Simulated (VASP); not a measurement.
# Th in VASP: single point with PBE

Aim: the single point of Th with PBE.

Program: VASP 6.6.1. These are calculated values, not measurements. Logs are shortened: lines on timing, memory, paths and dates and some standing lists are left out, and cuts for length are marked.

## Step 1: The cell of the first run

The cell holds a cluster in a box, 1 atom: a = 8.790 Å, b = 8.790 Å, c = 8.790 Å, α = 90.00°, β = 90.00°, γ = 90.00°.

## Step 2: Single point, PBE

The input, INCAR:

```
SYSTEM = Th
PREC = Accurate
ENCUT = 400
EDIFF = 1E-6
ISMEAR = -1
SIGMA = 0.1
LREAL = .FALSE.
LASPH = .TRUE.
NELM = 200
ALGO = Normal
ISIF = 2
LWAVE = .FALSE.
LCHARG = .FALSE.
GGA = PE
NBANDS = 12
GGA_COMPAT = .FALSE.
LMAXMIX = 6
```

The input, KPOINTS:

```
regular mesh
0
G
  1 1 1
  0 0 0
```

The input, POSCAR:

```
Th
1.0
    8.7900000000      0.0000000000      0.0000000000
    0.0000000000      8.7900000000      0.0000000000
    0.0000000000      0.0000000000      8.7900000000
Th
1
Direct
    0.5100000000      0.5200000000      0.4900000000
```

Potentials or basis: VASP PAW PBE potentials, release 64 (Th).

The run is started by

```sh
cat potpaw_PBE.64/Th/POTCAR > POTCAR
mpirun -np 1 vasp_gam > vasp.out
```

OUTCAR:

```text
SYSTEM = Th
   PREC = Accurate
   ENCUT = 400
   EDIFF = 1E-6
   ISMEAR = -1
   LREAL = .FALSE.
   LASPH = .TRUE.
   NELM = 200
   ISIF = 2
   GGA = PE

 ion  position               nearest neighbor table
   1  0.510  0.520  0.490-

  LATTYP: Found a simple cubic cell.
 ALAT       =     8.7900000000

  Lattice vectors:

 A1 = (   8.7900000000,   0.0000000000,   0.0000000000)
 A2 = (   0.0000000000,   8.7900000000,   0.0000000000)
 A3 = (   0.0000000000,   0.0000000000,   8.7900000000)

Analysis of symmetry for initial positions (statically):
=====================================================================
 Subroutine PRICEL returns:
 Original cell was already a primitive cell.

 Routine SETGRP: Setting up the symmetry group for a
 simple cubic supercell.

 Subroutine GETGRP returns: Found 48 space group operations
 (whereof  2 operations were pure point group operations)
 out of a pool of 48 trial point group operations.

The static configuration has the point symmetry C_1h.
 The point group associated with its full space group is O_h .

Analysis of symmetry for dynamics (positions and initial velocities):
=====================================================================
 Subroutine PRICEL returns:
 Original cell was already a primitive cell.

 Routine SETGRP: Setting up the symmetry group for a
 simple cubic supercell.

 Subroutine GETGRP returns: Found 48 space group operations
 (whereof  2 operations were pure point group operations)
 out of a pool of 48 trial point group operations.

The dynamic configuration has the point symmetry C_1h.
 The point group associated with its full space group is O_h .

 Subroutine INISYM returns: Found 48 space group operations
 (whereof  2 operations are pure point group operations),
 and found     1 'primitive' translations

----------------------------------------------------------------------------------------

                                     Primitive cell

  volume of cell :     679.1514

  direct lattice vectors                    reciprocal lattice vectors
     8.790000000  0.000000000  0.000000000     0.113765643  0.000000000  0.000000000
     0.000000000  8.790000000  0.000000000     0.000000000  0.113765643  0.000000000
     0.000000000  0.000000000  8.790000000     0.000000000  0.000000000  0.113765643

  length of vectors
     8.790000000  8.790000000  8.790000000     0.113765643  0.113765643  0.113765643

  position of ions in fractional coordinates (direct lattice)
     0.510000000  0.520000000  0.490000000

  ion indices of the primitive-cell ions
   primitive index   ion index
                 1           1

----------------------------------------------------------------------------------------

 KPOINTS: regular mesh

Automatic generation of k-mesh.
 Grid dimensions read from file:
 generate k-points for:    1    1    1

 Generating k-lattice:

  Cartesian coordinates                     Fractional coordinates (reciprocal lattice)
     0.113765643  0.000000000  0.000000000     1.000000000  0.000000000  0.000000000
     0.000000000  0.113765643  0.000000000     0.000000000  1.000000000  0.000000000
     0.000000000  0.000000000  0.113765643     0.000000000  0.000000000  1.000000000

  Length of vectors
     0.113765643  0.113765643  0.113765643

  Shift w.r.t. Gamma in fractional coordinates (k-lattice)
     0.000000000  0.000000000  0.000000000

 Subroutine IBZKPT returns following result:
 ===========================================

 Found      1 irreducible k-points:

 Following reciprocal coordinates:
            Coordinates               Weight
  0.000000  0.000000  0.000000      1.000000
   k-points           NKPTS =      1   k-points in BZ     NKDIM =      1   number of bands    NBANDS=     12
   number of dos      NEDOS =    301   number of ions     NIONS =      1
   total plane-waves  NPLWV = 216000
   dimension x,y,z NGX =    60 NGY =   60 NGZ =   60
   dimension x,y,z NGXF=   120 NGYF=  120 NGZF=  120
   ions per type =               1
   NGX,Y,Z   is equivalent  to a cutoff of  11.35, 11.35, 11.35 a.u.
   NGXF,Y,Z  is equivalent  to a cutoff of  22.70, 22.70, 22.70 a.u.
 SYSTEM =  Th
   PREC   = accura    normal or accurate (medium, high low for compatibility)
   ISTART =      0    job   : 0-new  1-cont  2-samecut
   ICHARG =      2    charge: 1-file 2-atom 10-const
   ISPIN  =      1    spin polarized calculation?
   LNONCOLLINEAR =      F non collinear calculations
   LSORBIT =      F    spin-orbit coupling
   LASPH  =      T    aspherical Exc in radial PAW
   ENCUT  =  400.0 eV  29.40 Ry    5.42 a.u.  14.33 14.33 14.33*2*pi/ulx,y,z
   NELM   =    200;   NELMIN=  2; NELMDL= -5     # of ELM steps
   EDIFF  = 0.1E-05   stopping-criterion for ELM
   LREAL  =      F    real-space projection
   EDIFFG = 0.1E-04   stopping-criterion for IOM
   NSW    =      0    number of steps for IOM
   IBRION =     -1    ionic relax: 0-MD 1-quasi-New 2-CG
   NFREE  =      0    steps in history (QN), initial steepest desc. (CG)
   ISIF   =      2    stress and relaxation
   ISYM   =      2    0-nonsym 1-usesym 2-fastsym
   POTIM  = 0.5000    time-step for ionic-motion
   TEBEG  =    0.0;   TEEND  =   0.0 temperature during run
   PSTRESS=    0.0 pullay stress
   NELECT =      12.0000    total number of electrons
   NUPDOWN=      -1.0000    fix difference up-down
   EMIN   =  10.00;   EMAX   =-10.00  energy-range for DOS
   EFERMI =   0.00;   METHOD = LEGACY
   ISMEAR =    -1;   SIGMA  =   0.10  broadening in eV -4-tet -1-fermi 0-gaus
   EFERMI_NEDOS =   21; number of points for ismear=-14 and -15
   IALGO  =     38    algorithm
   IMIX   =      4    mixing-type and parameters
     AMIX     =   0.40;   BMIX     =  1.00
     AMIX_MAG =   1.60;   BMIX_MAG =  1.00
  volume/ion in A,a.u.               =     679.15      4583.14
  Fermi-wavevector in a.u.,A,eV,Ry     =   0.426396  0.805771  2.473723  0.181813
  Thomas-Fermi vector in A             =   1.392388
   LORBIT       =      0    0 simple, 1 ext, 2 COOP (PROOUT), +10 PAW based schemes
   GGA     = PE    functional components
   LHFCALC =     F    Hartree Fock is set to
   AEXX    =    0.0000 exact exchange contribution
   IVDW    =     0    specifies the selected vdW correction
   LEPSILON=     F    determine dielectric tensor
   LRPA    =     F    only Hartree local field effects (RPA)
 non-spin polarized calculation
  energy-cutoff  :      400.00
  volume of cell :      679.15
 maximum number of plane-waves:      6147
 NGX is ok and might be reduce to    60
   NGX = 29   NGY = 29   NGZ = 29

 number of electron      12.0000000 magnetization

 Free energy of the ion-electron system (eV)
  ---------------------------------------------------
  ext. energy  EPLUGINS =         0.00000000
  ---------------------------------------------------
  free energy    TOTEN  =        -1.07605357 eV

  energy without entropy =       -0.52414576  energy(sigma->0) =       -0.80009967

 E-fermi :  -2.3669     XC(G=0):  -2.1241

 val. band max:       -3.6775152066   @ k =   0.0000   0.0000   0.0000
 cond. band min:      -2.2546250067   @ k =   0.0000   0.0000   0.0000
 fundamental gap:      1.4228901999
 Fermi energy:        -2.3669272914

 k-point     1 :       0.0000    0.0000    0.0000
  band No.  band energies     occupation
      1     -44.1965      2.00000
      2     -21.9641      2.00000
      3     -21.9641      2.00000
      4     -21.9641      2.00000
      5      -3.6775      2.00000
      6      -2.2546      0.49090
      7      -2.2546      0.49090
      8      -2.1541      0.21277
      9      -2.1541      0.21270
     10      -2.1459      0.19758
     11      -2.1459      0.19758
     12      -2.1459      0.19758

------------------------ aborting loop because EDIFF is reached ----------------------------------------

  FORCE on cell =-STRESS in cart. coord.  units (eV):
  Direction    XX          YY          ZZ          XY          YZ          ZX
  --------------------------------------------------------------------------------------
  -------------------------------------------------------------------------------------
  Total       -0.4284511     -0.4284511     -0.4284511     -0.0000000      0.0000000      0.0000000
  in kB       -1.0107535     -1.0107535     -1.0107535     -0.0000000      0.0000000      0.0000000
  external PRESSURE =      -1.0107535 kB  Pullay stress =       0.0000000 kB

 VOLUME and BASIS-vectors are now :
 -----------------------------------------------------------------------------
  energy-cutoff  :      400.00
  volume of cell :      679.15
      direct lattice vectors                 reciprocal lattice vectors
     8.790000000  0.000000000  0.000000000     0.113765643  0.000000000  0.000000000
     0.000000000  8.790000000  0.000000000     0.000000000  0.113765643  0.000000000
     0.000000000  0.000000000  8.790000000     0.000000000  0.000000000  0.113765643

 POSITION                                       TOTAL-FORCE (eV/Angst)
 -----------------------------------------------------------------------------------
      4.48290      4.57080      4.30710         0.000000      0.000000     -0.000000
 -----------------------------------------------------------------------------------
    total drift:                                0.000020      0.000010     -0.000020

  FREE ENERGIE OF THE ION-ELECTRON SYSTEM (eV)
  ---------------------------------------------------
  free  energy   TOTEN  =        -1.0760535718 eV

  energy  without entropy=       -0.5241457582  energy(sigma->0) =       -0.80009967
```

It took 1.7 min on 1 thread of AMD EPYC 7R13 (Zen 3), shared host; peak memory 0.44 GiB.

What came out:

* Free energy: -1.0761 eV
* Gap between the frontier levels: zero (filled and empty bands touch)

Levels at points of the mesh, in eV from the Fermi level:
| k point | band 1 | band 2 | band 3 | band 4 | band 5 | band 6 | band 7 | band 8 | band 9 | band 10 |
| --- | --- | --- | --- | --- | --- | --- | --- | --- | --- | --- |
| (0.00, 0.00, 0.00) | -41.83 | -19.60 | -19.60 | -19.60 | -1.31 | 0.11 | 0.11 | 0.21 | 0.21 | 0.22 |

Caveat: spin-orbit coupling is left out, which moves the levels of the heavy elements.

Follow-up:

The output of the VASP run above holds a warning:

```
Your highest band is occupied at some k-points! Unless you are
performing a calculation for an insulator or semiconductor, without
unoccupied bands, you have included TOO FEW BANDS!! Please increase
the parameter NBANDS in file INCAR to ensure that the highest band
is unoccupied at all k-points. It is always recommended to include
a few unoccupied bands to accelerate the convergence of
molecular-dynamics runs (even for insulators or semiconductors),
since the presence of unoccupied bands improves wavefunction
prediction and helps to suppress 'band-crossings'.
```

With 12 bands the highest one wasn't always empty. A run without an empty band can't tell whether further states should be occupied, and if they should, its results are off.

The run was repeated with this line in the INCAR, all else as before:

```
NBANDS = 18
```

The warning no longer appears.

|  | first run | second run |
| --- | --- | --- |
| energy per atom, σ → 0 (eV) | -0.8001 | -0.8199 |
| pressure (GPa) | -0.10 | -0.10 |

With the change the energy per atom falls by 0.0198 eV. As far as this setting goes, the second run's values are the better ones. The other settings and the input cell are as before, and weren't tested.

Both runs used VASP 6.6.1, the later one in a build with local bug fixes that don't change this comparison. The second took 26 s on one core of an Intel Xeon 6975P-C, on a shared host.
